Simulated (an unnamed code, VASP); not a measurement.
# InS: VASP beside the unnamed code

Aim: how closely do two programs agree when they are given the same cell, functional and k mesh? The cell is taken from a series of runs on this material, whose earlier steps may have relaxed, scaled, displaced or heated it; both programs get it as it stands.

Method: plane waves, with VASP 6.6.1 beside it; PBEsol, in the unnamed code.

## (1) The structure

The cell holds 4 atoms: 2 In and 2 S. Its edges and angles: a = 3.921 Å, b = 3.921 Å, c = 33.700 Å, α = 90.0°, β = 90.0°, γ = 120.0°. Vacuum lies along c.

As a file:

```xyz
4
Lattice="3.9211 0.0000 0.0000 -1.9605 3.3958 0.0000 0.0000 0.0000 33.7000" Properties=species:S:1:pos:R:3
In    0.0000    2.2638   12.3909
In    0.0000    2.2638    9.6091
S     1.9605    1.1319   13.5333
S     1.9605    1.1319    8.4667
```

## (2) VASP: zone-centre phonons, PBEsol

Second derivatives magnify differences that forces hide, and they need a tight electronic threshold.

Lines of VASP's logs that name or quote its potential files are left out.

File INCAR:

```
SYSTEM = InS
PREC = Accurate
ENCUT = 500
EDIFF = 1E-08
NELM = 120
ISMEAR = 0
SIGMA = 0.01
LREAL = .FALSE.
ALGO = Normal
GGA = PS
NBANDS = 25
LORBIT = 11
LWAVE = .FALSE.
LCHARG = .FALSE.
ISIF = 2
LDIPOL = .TRUE.
IDIPOL = 3
DIPOL = 0.5 0.5 0.326
LVHAR = .TRUE.
IBRION = 8
LASPH = .TRUE.
GGA_COMPAT = .FALSE.
EFERMI = MIDGAP
NELMDL = -8
KPAR = 2
```

File POSCAR:

```
InS
1.0
    3.9210851944      0.0000000000      0.0000000000
   -1.9605425972      3.3957593888      0.0000000000
    0.0000000000      0.0000000000     33.7000000000
In S
2 2
Direct
    0.3333333333      0.6666666667      0.3676816410
    0.3333333333      0.6666666667      0.2851373501
    0.6666666667      0.3333333333      0.4015826845
    0.6666666667      0.3333333333      0.2512363066
```

File KPOINTS:

```
Automatic mesh
0
Gamma
9 9 1
0 0 0
```

Potentials, in the order of the species: In_d and S (PBE family, release 64).

Started as:

```
$ mpirun -np 2 vasp_std
```

Numbers of over 12 decimals in the logs are rounded to 6 here.

Log:

```text
[banner, memory and clock lines left out]
running    2 mpi-ranks, on    1 nodes
 distrk:  each k-point on    1 cores,    2 groups
 distr:  one band on    1 cores,    1 groups

 POSCAR found type information on POSCAR InS
 POSCAR found :  2 types and       4 ions
|                                                                             |
|               ----> ADVICE to this user running VASP <----                  |
|                                                                             |
|     You enforced a specific xc type in the INCAR file but a different       |
|     [... a line on the potential file left out ...]
|     I HOPE YOU KNOW WHAT YOU ARE DOING!                                     |
|                                                                             |

 LDA part: xc-table for (Slater+PW92), standard interpolation
 POSCAR, INCAR and KPOINTS ok, starting setup
 FFT: planning ... GRIDC
 FFT: planning ... GRID_SOFT
 FFT: planning ... GRID
 WAVECAR not read
 entering main loop
       N       E                     dE             d eps       ncg     rms          rms(c)
DAV:   1     0.308687357742E+03    0.30869E+03   -0.14708E+04   664   0.114E+03
DAV:   2     0.209801536566E+02   -0.28771E+03   -0.28254E+03   720   0.291E+02
DAV:   3    -0.164295790775E+02   -0.37410E+02   -0.37121E+02   804   0.127E+02
DAV:   4    -0.174841192821E+02   -0.10545E+01   -0.10524E+01   741   0.274E+01
DAV:   5    -0.175205347018E+02   -0.36415E-01   -0.36401E-01   887   0.465E+00
DAV:   6    -0.175219472165E+02   -0.14125E-02   -0.14124E-02   911   0.755E-01
DAV:   7    -0.175219688147E+02   -0.21598E-04   -0.21598E-04   895   0.102E-01
DAV:   8    -0.175219697168E+02   -0.90216E-06   -0.90204E-06   927   0.190E-02    0.880E+00
DAV:   9    -0.167968397258E+02    0.72513E+00   -0.16991E+00   801   0.212E+01    0.579E+00
DAV:  10    -0.167819860701E+02    0.14854E-01   -0.72651E-01   871   0.628E+00    0.130E+00
DAV:  11    -0.167698563997E+02    0.12130E-01   -0.94940E-02   921   0.361E+00    0.114E+00
DAV:  12    -0.167703432873E+02   -0.48689E-03   -0.98805E-03   684   0.527E-01    0.320E-01
DAV:  13    -0.167702090270E+02    0.13426E-03   -0.15237E-03   941   0.421E-01    0.219E-01
DAV:  14    -0.167702836775E+02   -0.74650E-04   -0.58997E-04   820   0.200E-01    0.468E-02
[...]
DAV:  25    -0.167704635218E+02   -0.14939E-05   -0.34340E-08   562   0.123E-03    0.503E-04
DAV:  26    -0.167704643554E+02   -0.83361E-06   -0.93440E-09   529   0.440E-04    0.471E-04
DAV:  27    -0.167704646944E+02   -0.33893E-06   -0.20235E-09   555   0.216E-04    0.105E-04
DAV:  28    -0.167704651732E+02   -0.47881E-06   -0.67958E-09   492   0.285E-04    0.119E-04
DAV:  29    -0.167704653393E+02   -0.16615E-06   -0.15993E-09   547   0.218E-04    0.875E-05
DAV:  30    -0.167704653998E+02   -0.60492E-07   -0.63817E-11   500   0.121E-04    0.556E-05
DAV:  31    -0.167704654282E+02   -0.28335E-07    0.15909E-10   496   0.813E-05    0.520E-05
DAV:  32    -0.167704654329E+02   -0.47298E-08    0.36573E-10   445   0.427E-05
   1 F= -.16770465E+02 E0= -.16770465E+02  d E =0.000000E+00
 Linear response reoptimize wavefunctions to high precision
DAV:   1    -0.167704654357E+02   -0.27621E-08    0.37779E-10   434   0.406E-05
DAV:   2    -0.167704654357E+02   -0.47294E-10    0.38372E-10   399   0.191E-05
 Linear response DOF=           4
 Linear response progress:
  Degree of freedom:   1/  4
       N       E                     dE             d eps       ncg     rms          rms(c)
RMM:   1    -0.231001421334E+00   -0.23100E+00   -0.82272E-02  2932   0.446E+00
RMM:   2    -0.232994521307E+00   -0.19931E-02   -0.18985E-02  3288   0.107E+00    0.116E-01
RMM:   3    -0.233076471141E+00   -0.81950E-04   -0.25654E-03  3740   0.347E-01    0.513E-02
RMM:   4    -0.232950349574E+00    0.12612E-03   -0.24748E-04  3801   0.122E-01    0.345E-02
RMM:   5    -0.232916092898E+00    0.34257E-04   -0.86341E-06  3833   0.458E-02    0.422E-03
RMM:   6    -0.232914455460E+00    0.16374E-05   -0.88343E-06  4000   0.197E-02    0.214E-03
RMM:   7    -0.232916540446E+00   -0.20850E-05    0.36177E-07  4050   0.706E-03    0.167E-03
RMM:   8    -0.232917605257E+00   -0.10648E-05    0.49963E-06  3981   0.332E-03    0.529E-04
RMM:   9    -0.232917215538E+00    0.38972E-06    0.36641E-06  4107   0.159E-03    0.493E-04
RMM:  10    -0.232917137635E+00    0.77903E-07    0.19157E-06  4076   0.831E-04    0.118E-04
RMM:  11    -0.232917289183E+00   -0.15155E-06    0.10554E-06  4153   0.461E-04    0.139E-04
RMM:  12    -0.232917126982E+00    0.16220E-06    0.55038E-07  4175   0.260E-04    0.465E-05
RMM:  13    -0.232917173182E+00   -0.46200E-07    0.32351E-07  4125   0.151E-04    0.575E-05
RMM:  14    -0.232917189171E+00   -0.15989E-07    0.19004E-07  4311   0.907E-05    0.718E-05
RMM:  15    -0.232917180081E+00    0.90905E-08    0.86765E-08  4044   0.568E-05    0.481E-05
 first order change of Fermi-energy   0.71822E-05
 force on displaced ion       1 direction 1 :  -5.401  -0.000   0.000
 Linear response progress:
  Degree of freedom:   2/  4
       N       E                     dE             d eps       ncg     rms          rms(c)
RMM:   1    -0.364780041962E+00   -0.36478E+00    0.31908E-01   805   0.130E+01
RMM:   2    -0.260891501805E+00    0.10389E+00   -0.28903E-01  1014   0.691E+00    0.801E-01
RMM:   3    -0.247766407658E+00    0.13125E-01   -0.73701E-02  1121   0.235E+00    0.286E-01
RMM:   4    -0.247949985223E+00   -0.18358E-03   -0.76593E-03  1203   0.616E-01    0.240E-01
RMM:   5    -0.247808684190E+00    0.14130E-03   -0.10425E-03  1183   0.215E-01    0.189E-01
RMM:   6    -0.247656215260E+00    0.15247E-03   -0.31255E-04  1136   0.107E-01    0.850E-02
RMM:   7    -0.247636303219E+00    0.19912E-04   -0.18451E-04  1067   0.875E-02    0.202E-02
RMM:   8    -0.247623374251E+00    0.12929E-04   -0.68100E-05  1204   0.393E-02    0.125E-02
RMM:   9    -0.247617088540E+00    0.62857E-05    0.98122E-06  1081   0.183E-02    0.114E-02
RMM:  10    -0.247631524342E+00   -0.14436E-04   -0.95505E-06  1042   0.100E-02    0.647E-03
RMM:  11    -0.247640626686E+00   -0.91023E-05    0.37366E-06  1131   0.704E-03    0.246E-03
RMM:  12    -0.247646629617E+00   -0.60029E-05   -0.22911E-07  1138   0.319E-03    0.182E-03
RMM:  13    -0.247659168348E+00   -0.12539E-04    0.37155E-07  1024   0.350E-03    0.122E-03
RMM:  14    -0.247660614090E+00   -0.14457E-05   -0.16151E-06  1216   0.173E-03    0.100E-03
[...]
RMM:  20    -0.247670666572E+00    0.48389E-07   -0.39324E-07  1046   0.111E-04    0.583E-05
RMM:  21    -0.247670389450E+00    0.27712E-06   -0.38751E-08  1174   0.149E-04    0.322E-05
RMM:  22    -0.247670249122E+00    0.14033E-06   -0.47105E-08  1201   0.774E-05    0.404E-05
RMM:  23    -0.247670044650E+00    0.20447E-06    0.76039E-09  1155   0.631E-05    0.180E-05
RMM:  24    -0.247669964580E+00    0.80071E-07   -0.26717E-08  1169   0.371E-05    0.141E-05
RMM:  25    -0.247669919611E+00    0.44969E-07    0.31060E-08  1155   0.348E-05    0.590E-06
RMM:  26    -0.247669905579E+00    0.14032E-07    0.29830E-09  1200   0.178E-05    0.302E-06
RMM:  27    -0.247669900520E+00    0.50587E-08    0.13977E-08  1156   0.125E-05    0.257E-06
 first order change of Fermi-energy   0.62046E+00
 force on displaced ion       1 direction 3 :  -0.000   0.000  -6.185
 Linear response progress:
  Degree of freedom:   3/  4
       N       E                     dE             d eps       ncg     rms          rms(c)
RMM:   1    -0.107171667558E+00   -0.10717E+00    0.82305E-03  4298   0.188E+00
RMM:   2    -0.102205911477E+00    0.49658E-02   -0.44558E-03  3332   0.649E-01    0.172E-01
RMM:   3    -0.102954516200E+00   -0.74860E-03   -0.13656E-03  3747   0.242E-01    0.603E-02
RMM:   4    -0.103211924417E+00   -0.25741E-03   -0.22629E-04  3711   0.932E-02    0.218E-02
RMM:   5    -0.103302129221E+00   -0.90205E-04   -0.23246E-05  3942   0.313E-02    0.971E-03
RMM:   6    -0.103295210015E+00    0.69192E-05   -0.19413E-06  3971   0.919E-03    0.422E-03
RMM:   7    -0.103298789827E+00   -0.35798E-05   -0.15820E-06  3865   0.346E-03    0.123E-03
RMM:   8    -0.103303882527E+00   -0.50927E-05   -0.42035E-08  4049   0.132E-03    0.492E-04
RMM:   9    -0.103304115264E+00   -0.23274E-06    0.11477E-06  4314   0.459E-04    0.321E-04
RMM:  10    -0.103303168295E+00    0.94697E-06   -0.15577E-07  3884   0.227E-04    0.994E-05
RMM:  11    -0.103303254584E+00   -0.86288E-07   -0.56164E-07  4131   0.920E-05    0.252E-05
RMM:  12    -0.103303210820E+00    0.43763E-07    0.16637E-08  4305   0.352E-05    0.643E-05
RMM:  13    -0.103303263700E+00   -0.52880E-07   -0.38555E-08  3774   0.230E-05    0.212E-05
RMM:  14    -0.103303271752E+00   -0.80516E-08    0.29351E-08  3985   0.138E-05    0.150E-05
 first order change of Fermi-energy  -0.36401E-05
 force on displaced ion       3 direction 1 :  -5.561  -0.001  -0.000
 Linear response progress:
  Degree of freedom:   4/  4
       N       E                     dE             d eps       ncg     rms          rms(c)
RMM:   1    -0.208704051437E+00   -0.20870E+00   -0.31708E-01  1198   0.634E+00
RMM:   2    -0.138558155528E+00    0.70146E-01   -0.16349E-01   949   0.350E+00    0.352E-01
RMM:   3    -0.128167066929E+00    0.10391E-01   -0.83436E-03  1018   0.140E+00    0.893E-02
RMM:   4    -0.128747564027E+00   -0.58050E-03   -0.18157E-03  1016   0.511E-01    0.655E-02
RMM:   5    -0.128923409603E+00   -0.17585E-03   -0.55554E-04  1107   0.178E-01    0.467E-02
RMM:   6    -0.129030179149E+00   -0.10677E-03   -0.51915E-04  1056   0.761E-02    0.330E-02
RMM:   7    -0.129074331584E+00   -0.44152E-04   -0.15555E-04  1098   0.372E-02    0.161E-02
RMM:   8    -0.129076885182E+00   -0.25536E-05   -0.15904E-05  1147   0.105E-02    0.156E-02
RMM:   9    -0.129114369535E+00   -0.37484E-04   -0.42164E-05   955   0.935E-03    0.895E-03
RMM:  10    -0.129155365453E+00   -0.40996E-04   -0.23367E-05  1118   0.127E-02    0.719E-03
RMM:  11    -0.129154180940E+00    0.11845E-05   -0.11169E-05  1098   0.336E-03    0.444E-03
RMM:  12    -0.129158577190E+00   -0.43963E-05   -0.19254E-06  1036   0.142E-03    0.525E-03
RMM:  13    -0.129175906244E+00   -0.17329E-04    0.64972E-08  1093   0.306E-03    0.481E-03
RMM:  14    -0.129193703957E+00   -0.17798E-04   -0.12186E-06  1099   0.264E-03    0.422E-03
[...]
RMM:  24    -0.129207632360E+00    0.13603E-06   -0.97302E-08  1084   0.151E-04    0.116E-04
RMM:  25    -0.129207456416E+00    0.17594E-06   -0.10058E-07  1149   0.759E-05    0.503E-05
RMM:  26    -0.129207351184E+00    0.10523E-06   -0.10682E-08  1017   0.671E-05    0.542E-05
RMM:  27    -0.129207211300E+00    0.13988E-06    0.49099E-08  1129   0.516E-05    0.375E-05
RMM:  28    -0.129207130521E+00    0.80779E-07   -0.52192E-09  1098   0.297E-05    0.909E-06
RMM:  29    -0.129207108357E+00    0.22164E-07   -0.23972E-08  1011   0.222E-05    0.168E-06
RMM:  30    -0.129207083106E+00    0.25251E-07   -0.26016E-08  1077   0.194E-05    0.319E-06
RMM:  31    -0.129207078065E+00    0.50404E-08   -0.49381E-08  1026   0.167E-05    0.146E-06
 first order change of Fermi-energy  -0.63285E+00
 force on displaced ion       3 direction 3 :  -0.000   0.000  -9.060
 Linear response finished
```

## Rerun: the dipole correction in a response run

The input of VASP's phonon run in step 2 combines linear response (IBRION = 8) with the dipole correction (LDIPOL). VASP doesn't warn of that, but in this version the combination can spoil the modes that move atoms along the normal. The modes show it: a free slab can be moved in any direction at no cost, so three of them must be zero, yet only two lie within 10 cm⁻¹ of zero.

The rerun leaves the dipole correction out. Changes to INCAR:

```diff
-LDIPOL = .TRUE.
-IDIPOL = 3
-DIPOL = 0.5 0.5 0.326
-LVHAR = .TRUE.
```

VASP rounds the bands to 28 for these ranks. The runs of the test:

| run | LDIPOL |
| --- | --- |
| first run | on |
| rerun | off |
| finite displacements | on |

The modes in cm⁻¹, with imaginary ones negative and each column sorted, so that a row need not be the same vibration throughout:

| no. | first run | rerun | finite displacements |
| --- | --- | --- | --- |
| 1 | -108.0 | -0.2 | -0.1 |
| 2 | -0.1 | -0.1 | 0.0 |
| 3 | -0.1 | -0.1 | 0.0 |
| 4 | 42.5 | 42.5 | 42.0 |
| 5 | 42.5 | 42.5 | 42.0 |
| 6 | 133.4 | 133.2 | 133.3 |
| 7 | 241.8 | 241.8 | 242.0 |
| 8 | 241.8 | 241.8 | 242.0 |
| 9 | 244.1 | 244.1 | 244.1 |
| 10 | 244.1 | 244.1 | 244.1 |
| 11 | 277.3 | 267.8 | 268.6 |
| 12 | 316.1 | 277.3 | 277.3 |

Finite displacements (IBRION = 6) are an independent check, and do work with the dipole correction. Row by row, the rerun and that check differ by at most 0.9 cm⁻¹. Differences are taken before rounding. The first run was on 2 MPI ranks of Intel Xeon Platinum 8488C (Sapphire Rapids), shared host. The new runs used another build of VASP 6.6.1, on 8 MPI ranks of AMD EPYC (Zen 3) in a virtual machine, shared host.

Row by row, the first run and the rerun differ most at no. 1 (-108.0 against -0.2 cm⁻¹), no. 11 (277.3 against 267.8 cm⁻¹) and no. 12 (316.1 against 277.3 cm⁻¹). The new values replace the first ones. The other numbers above are still those of the first settings.

(Part 1 of 2 ends here.)

[Lines on the potential files, build, host, timing and source positions are cut from VASP's logs without a mark.]

[Logs are printed without paths, hosts, clocks, repeated set-up lines and the standing remarks that a program may print on its own settings, such as how far it seeks lower states.]

[Hosts, paths, dates, database ids (printed as entryN), source tags and the programs' standing remarks are cut or masked in the printed files.]

[VASP runs that did not converge can be left out without a line of their own.]
